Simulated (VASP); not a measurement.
# Si (R-3m) in VASP: G0W0 quasiparticle levels with PBE

Aim: the G0W0 quasiparticle levels of Si with PBE.

All numbers are computed with VASP 6.6.1; they aren't measurements. Logs are shortened: lines on timing, memory, paths and dates and some standing lists are left out, and cuts for length are marked.

**1. The cell of the first run**

It takes space group R-3m (No. 166, trigonal). Conventional cell: a = 3.811 Å, b = 3.811 Å, c = 9.470 Å, α = 90.00°, β = 90.00°, γ = 120.00°. Within 3.1 Å of Si (site symmetry 3m) lie 4 Si at 2.34 to 2.36 Å.

**2. G0W0 quasiparticle levels, PBE**

The input, POSCAR:

```
Si
1.0
    0.0258862294      2.7207839361      2.7207839361
    2.7207839361      0.0258862294      2.7207839361
    2.7207839361      2.7207839361      0.0258862294
Si
2
Direct
    0.0006120971      0.0006120971      0.0006120971
    0.2493879029      0.2493879029      0.2493879029
```

The input, INCAR.step1:

```
  PREC = Accurate
  ENCUT = 500
  EDIFF = 1E-8
  ISMEAR = 0
  SIGMA = 0.01
  LREAL = F
  LASPH = T
  NELM = 60
  ALGO = Normal
  LWAVE = T
  LCHARG = F
  GGA = PE
```

The input, INCAR.step2:

```
  PREC = Accurate
  ENCUT = 500
  EDIFF = 1E-8
  ISMEAR = 0
  SIGMA = 0.01
  LREAL = F
  LASPH = T
  NELM = 1
  ALGO = Exact
  LWAVE = T
  LCHARG = F
  GGA = PE
  NBANDS = 169
  LOPTICS = T
  ISTART = 1
```

The input, INCAR.step3:

```
  PREC = Accurate
  ENCUT = 500
  EDIFF = 1E-8
  ISMEAR = 0
  SIGMA = 0.01
  LREAL = F
  LASPH = T
  ALGO = EVGW0
  LWAVE = F
  LCHARG = F
  GGA = PE
  NELMGW = 1
  NBANDS = 169
  ENCUTGW = 150.0
  NOMEGA = 48
  PRECFOCK = Fast
  ISTART = 1
  NBANDSGW = 12
```

The input, KPOINTS:

```
regular mesh
0
Gamma
  4 4 4
```

Potentials or basis: VASP PAW PBE potentials, release 64 (Si_GW).

Started as:

```console
$ cat potpaw_PBE.64/Si_GW/POTCAR > POTCAR
$ cp INCAR.step1 INCAR
$ mpirun -np 1 vasp_std > vasp.out
$ cp INCAR.step2 INCAR
$ mpirun -np 1 vasp_std > vasp.out
$ cp INCAR.step3 INCAR
$ mpirun -np 1 vasp_std > vasp.out
```

OUTCAR:

```text
PREC = Accurate
   ENCUT = 500
   EDIFF = 1E-8
   ISMEAR = 0
   LREAL = F
   LASPH = T
   GGA = PE
   NELMGW = 1
   ENCUTGW = 150.0
   PRECFOCK = Fast
   ISTART = 1

 ion  position               nearest neighbor table
   1  0.001  0.001  0.001-   2 2.34   2 2.34   2 2.34   2 2.36
   2  0.249  0.249  0.249-   1 2.34   1 2.34   1 2.34   1 2.36

  LATTYP: Found a trigonal (rhomboedric) cell.
 ALAT       =     3.8478566177
 COS(alpha) =     0.5094911941

  Lattice vectors:

 A1 = (   0.0258862294,   2.7207839361,   2.7207839361)
 A2 = (   2.7207839361,   0.0258862294,   2.7207839361)
 A3 = (   2.7207839361,   2.7207839361,   0.0258862294)

Analysis of symmetry for initial positions (statically):
=====================================================================
 Subroutine PRICEL returns:
 Original cell was already a primitive cell.

 Routine SETGRP: Setting up the symmetry group for a
 trigonal (rhombohedral) supercell.

 Subroutine GETGRP returns: Found 12 space group operations
 (whereof  6 operations were pure point group operations)
 out of a pool of 12 trial point group operations.

The static configuration has the point symmetry C_3v.
 The point group associated with its full space group is D_3d.

Analysis of symmetry for dynamics (positions and initial velocities):
=====================================================================
 Subroutine PRICEL returns:
 Original cell was already a primitive cell.

 Routine SETGRP: Setting up the symmetry group for a
 trigonal (rhombohedral) supercell.

 Subroutine GETGRP returns: Found 12 space group operations
 (whereof  6 operations were pure point group operations)
 out of a pool of 12 trial point group operations.

The dynamic configuration has the point symmetry C_3v.
 The point group associated with its full space group is D_3d.

 Subroutine INISYM returns: Found 12 space group operations
 (whereof  6 operations are pure point group operations),
 and found     1 'primitive' translations

----------------------------------------------------------------------------------------

                                     Primitive cell

  volume of cell :      39.7072

  direct lattice vectors                    reciprocal lattice vectors
     0.025886229  2.720783936  2.720783936    -0.186414238  0.184657361  0.184657361
     2.720783936  0.025886229  2.720783936     0.184657361 -0.186414238  0.184657361
     2.720783936  2.720783936  0.025886229     0.184657361  0.184657361 -0.186414238

  length of vectors
     3.847856618  3.847856618  3.847856618     0.320853471  0.320853471  0.320853471

  position of ions in fractional coordinates (direct lattice)
     0.000612097  0.000612097  0.000612097
     0.249387903  0.249387903  0.249387903

  ion indices of the primitive-cell ions
   primitive index   ion index
                 1           1
                 2           2

----------------------------------------------------------------------------------------

 KPOINTS: regular mesh

Automatic generation of k-mesh.
 Grid dimensions read from file:
 generate k-points for:    4    4    4

 Generating k-lattice:

  Cartesian coordinates                     Fractional coordinates (reciprocal lattice)
    -0.046603559  0.046164340  0.046164340     0.250000000  0.000000000  0.000000000
     0.046164340 -0.046603559  0.046164340     0.000000000  0.250000000  0.000000000
     0.046164340  0.046164340 -0.046603559     0.000000000  0.000000000  0.250000000

  Length of vectors
     0.080213368  0.080213368  0.080213368

  Shift w.r.t. Gamma in fractional coordinates (k-lattice)
     0.000000000  0.000000000  0.000000000

 Subroutine IBZKPT returns following result:
 ===========================================

 Found     13 irreducible k-points:

 Following reciprocal coordinates:
            Coordinates               Weight
  0.000000  0.000000  0.000000      1.000000
  0.250000  0.000000  0.000000      6.000000
  0.500000  0.000000  0.000000      3.000000
  0.250000  0.250000  0.000000      6.000000
  0.500000  0.250000  0.000000     12.000000
 -0.250000  0.250000  0.000000      6.000000
  0.500000  0.500000  0.000000      3.000000
  0.250000  0.250000  0.250000      2.000000
  0.500000  0.250000  0.250000      6.000000
 -0.250000  0.250000  0.250000      6.000000
  0.500000  0.500000  0.250000      6.000000
 -0.250000  0.500000  0.250000      6.000000
  0.500000  0.500000  0.500000      1.000000
   k-points           NKPTS =     13   k-points in BZ     NKDIM =     64   number of bands    NBANDS=    169
   number of dos      NEDOS =    301   number of ions     NIONS =      2
   total plane-waves  NPLWV =  21952
   dimension x,y,z NGX =    28 NGY =   28 NGZ =   28
   dimension x,y,z NGXF=    56 NGYF=   56 NGZF=   56
   ions per type =               2
   NGX,Y,Z   is equivalent  to a cutoff of  12.10, 12.10, 12.10 a.u.
   NGXF,Y,Z  is equivalent  to a cutoff of  24.19, 24.19, 24.19 a.u.
 SYSTEM =  unknown system
   PREC   = accura    normal or accurate (medium, high low for compatibility)
   ISTART =      1    job   : 0-new  1-cont  2-samecut
   ICHARG =      0    charge: 1-file 2-atom 10-const
   ISPIN  =      1    spin polarized calculation?
   LNONCOLLINEAR =      F non collinear calculations
   LSORBIT =      F    spin-orbit coupling
   LASPH  =      T    aspherical Exc in radial PAW
   ENCUT  =  500.0 eV  36.75 Ry    6.06 a.u.   7.02  7.02  7.02*2*pi/ulx,y,z
   NELM   =     60;   NELMIN=  2; NELMDL=  0     # of ELM steps
   EDIFF  = 0.1E-07   stopping-criterion for ELM
   LREAL  =      F    real-space projection
   EDIFFG = 0.1E-06   stopping-criterion for IOM
   NSW    =      0    number of steps for IOM
   IBRION =     -1    ionic relax: 0-MD 1-quasi-New 2-CG
   NFREE  =      0    steps in history (QN), initial steepest desc. (CG)
   ISIF   =      0    stress and relaxation
   ISYM   =      3    0-nonsym 1-usesym 2-fastsym
   POTIM  = 0.5000    time-step for ionic-motion
   TEBEG  =    0.0;   TEEND  =   0.0 temperature during run
   PSTRESS=    0.0 pullay stress
   NELECT =       8.0000    total number of electrons
   NUPDOWN=      -1.0000    fix difference up-down
   EMIN   =  10.00;   EMAX   =-10.00  energy-range for DOS
   EFERMI =   0.00;   METHOD = LEGACY
   ISMEAR =     0;   SIGMA  =   0.01  broadening in eV -4-tet -1-fermi 0-gaus
   EFERMI_NEDOS =   21; number of points for ismear=-14 and -15
   IALGO  =     38    algorithm
   IMIX   =      4    mixing-type and parameters
     AMIX     =   0.40;   BMIX     =  1.00
     AMIX_MAG =   1.60;   BMIX_MAG =  1.00
  volume/ion in A,a.u.               =      19.85       133.98
  Fermi-wavevector in a.u.,A,eV,Ry     =   0.959728  1.813623 12.532030  0.921078
  Thomas-Fermi vector in A             =   2.088950
   LORBIT       =      0    0 simple, 1 ext, 2 COOP (PROOUT), +10 PAW based schemes
   GGA     = PE    functional components
   LHFCALC =     T    Hartree Fock is set to
   PRECFOCK=fast      Normal, Fast or Accurate (Low or Medium for compatibility)
   ENCUT4O =  -1.0   cutoff for four orbital integrals eV
   NKREDX  =     1    reduce k-point grid by
   NKREDY  =     1    reduce k-point grid by
   NKREDZ  =     1    reduce k-point grid by
   AEXX    =    1.0000 exact exchange contribution
   HFSCREEN=    0.0000 screening length (either q_TF or 0.3 A-1)
   HFSCREENC=   0.0000 screening length for correlation (either q_TF or 0.3 A-1)
   ENCUTFOCK=  -1.0 apply spherical cutoff to Coloumb kernel
   IVDW    =     0    specifies the selected vdW correction
   LEPSILON=     F    determine dielectric tensor
   LRPA    =     F    only Hartree local field effects (RPA)
   LRPAFORCE           =     F    calculate RPA forces
   ENCUTGW             = 150.0    cutoff for response function in eV
   ENCUTGWSOFT         = 120.0    soft cutoff for Coulomb kernel in GW response function in eV
   ENCUTLF             =  -1.0    cutoff for local field effects
   NELMGW              =     1    number of iterations in solving QP/BSE equation
   NELMHF              =     1    number of iterations in the inner HF iteration
   NKREDLFX            =     1    NKREDLFY  =   1   NKREDLFZ  =   1
 non-spin polarized calculation
 Gauss-broadening in eV      SIGMA  =   0.01
  energy-cutoff  :      500.00
  volume of cell :       39.71
 maximum number of plane-waves:      1020
  NGX = 16; NGY = 16; NGZ = 16
   NGX = 13   NGY = 13   NGZ = 13
 maximum number of plane-waves:       170

 QP shifts <psi_nk| G(iteration)W_0 |psi_nk>: iteration 1
 for sc-GW calculations column KS-energies equals QP-energies in previous step
 and V_xc(KS)=  KS-energies - (<T + V_ion + V_H > + <T+V_H+V_ion>^1  + <V_x>^1)

 k-point   1 :       0.0000    0.0000    0.0000
  band No.  KS-energies  QP-energies   sigma(KS)   V_xc(KS)     V^pw_x(r,r')   Z            occupation Imag(sigma)

      1      -6.4399      -6.9763     -11.2588     -10.4718     -17.5320       0.6815       2.0000       1.1367
      2       5.4984       4.9494     -12.1355     -11.4082     -13.0373       0.7548       2.0000       0.0065
      3       5.6351       5.0853     -12.1879     -11.4608     -13.0764       0.7561       2.0000       0.0064
      4       5.6351       5.0853     -12.1879     -11.4608     -13.0764       0.7561       2.0000       0.0064
      5       8.0016       8.0977     -10.0010     -10.1285      -5.6325       0.7541       0.0000      -0.1320
      6       8.1914       8.2868     -10.0048     -10.1318      -5.5855       0.7518       0.0000      -0.1316
      7       8.1914       8.2868     -10.0048     -10.1318      -5.5855       0.7518       0.0000      -0.1316
      8       9.0766       9.2895     -10.7518     -11.0377      -5.7902       0.7447       0.0000      -0.1376
      9      13.2981      13.4598      -9.8252     -10.0412      -4.2192       0.7485       0.0000      -0.2597
     10      13.2981      13.4598      -9.8252     -10.0412      -4.2192       0.7485       0.0000      -0.2597
     11      13.5798      13.3376      -8.0879      -7.7730      -2.6180       0.7693       0.0000      -0.3322
     12      16.8398      16.6931      -8.5575      -8.3651      -2.2544       0.7627       0.0000      -0.6405

 k-point   2 :       0.2500    0.0000    0.0000
  band No.  KS-energies  QP-energies   sigma(KS)   V_xc(KS)     V^pw_x(r,r')   Z            occupation Imag(sigma)
[... 177 lines left out ...]
      1      -4.1569      -4.7144     -11.6778     -10.8794     -16.9512       0.6983       2.0000       0.7774
      2      -1.4580      -2.0398     -11.0359     -10.2037     -14.8862       0.6991       2.0000       0.3185
      3       4.4600       3.8793     -11.9695     -11.1924     -13.2767       0.7473       2.0000       0.0005
      4       4.4600       3.8793     -11.9695     -11.1924     -13.2767       0.7473       2.0000       0.0005
      5       7.2949       7.3653     -10.0751     -10.1675      -5.7849       0.7620       0.0000      -0.1177
      6       8.9711       9.0563      -9.6208      -9.7336      -4.9560       0.7559       0.0000      -0.1440
      7       8.9711       9.0563      -9.6208      -9.7336      -4.9560       0.7559       0.0000      -0.1440
      8      13.4221      13.1865      -8.1042      -7.7920      -2.3705       0.7550       0.0000      -0.3465
      9      16.0779      16.1469     -10.0977     -10.1915      -3.6531       0.7368       0.0000      -0.5282
     10      16.0779      16.1469     -10.0977     -10.1915      -3.6531       0.7368       0.0000      -0.5282
     11      16.8854      16.9410     -10.0491     -10.1249      -3.3910       0.7337       0.0000      -0.6315
     12      16.8854      16.9410     -10.0491     -10.1249      -3.3910       0.7337       0.0000      -0.6315
```

It took 4.8 min on 1 thread of Intel Xeon 8259CL, shared host; peak memory 0.45 GiB.

What came out:

```
Quasiparticle gap                                   : 1.06 eV
Least direct quasiparticle gap                      : 3.01 eV
Band gap of the starting levels on the mesh         : 0.56 eV
Least direct gap of the starting levels on the mesh : 2.37 eV
```

Caveat: the k points lie up to 0.50 Å⁻¹ apart; screening cutoff and mesh are small and nothing is extrapolated, so the quasiparticle values aren't converged.

Follow-up:

The output of the VASP run above holds a warning:

```
Automatic setting of frequency mesh for GW failed. Frequency mesh
properly not suitable for determining QP energies. Consider
increasing number of kpoints.
```

The frequency grid, with NOMEGA = 48 and OMEGAMAX left to VASP, is too coarse for a Kohn–Sham gap of 0.56 eV. The warning speaks of k-points, but it appears when OMEGAMAX/NOMEGA is more than about half the Kohn–Sham gap, and a denser frequency grid ends it on the same k mesh.

The run was repeated with these lines in the INCAR, all else as before:

```
NOMEGA = 128
OMEGAMAX = 30
```

The warning no longer appears. A third run, with NOMEGA = 224, tests whether that is enough.

|  | first run | second run | third run |
| --- | --- | --- | --- |
| quasiparticle gap (eV) | 1.06 | 1.06 | 1.05 |
| least direct quasiparticle gap (eV) | 3.01 | 3.01 | 3.00 |

Here the coarse grid did little harm: the three values of the gap lie within 0.01 eV, and those of the direct gap within 0.01 eV. That could only be known by checking. The k mesh, the bands and the response cutoff are unchanged, so this says nothing about their convergence.

All runs used VASP 6.6.1, the later ones in a build with local bug fixes that don't change this comparison. The second took 180 s on one core of an Intel Xeon Platinum 8375C, on a shared host.
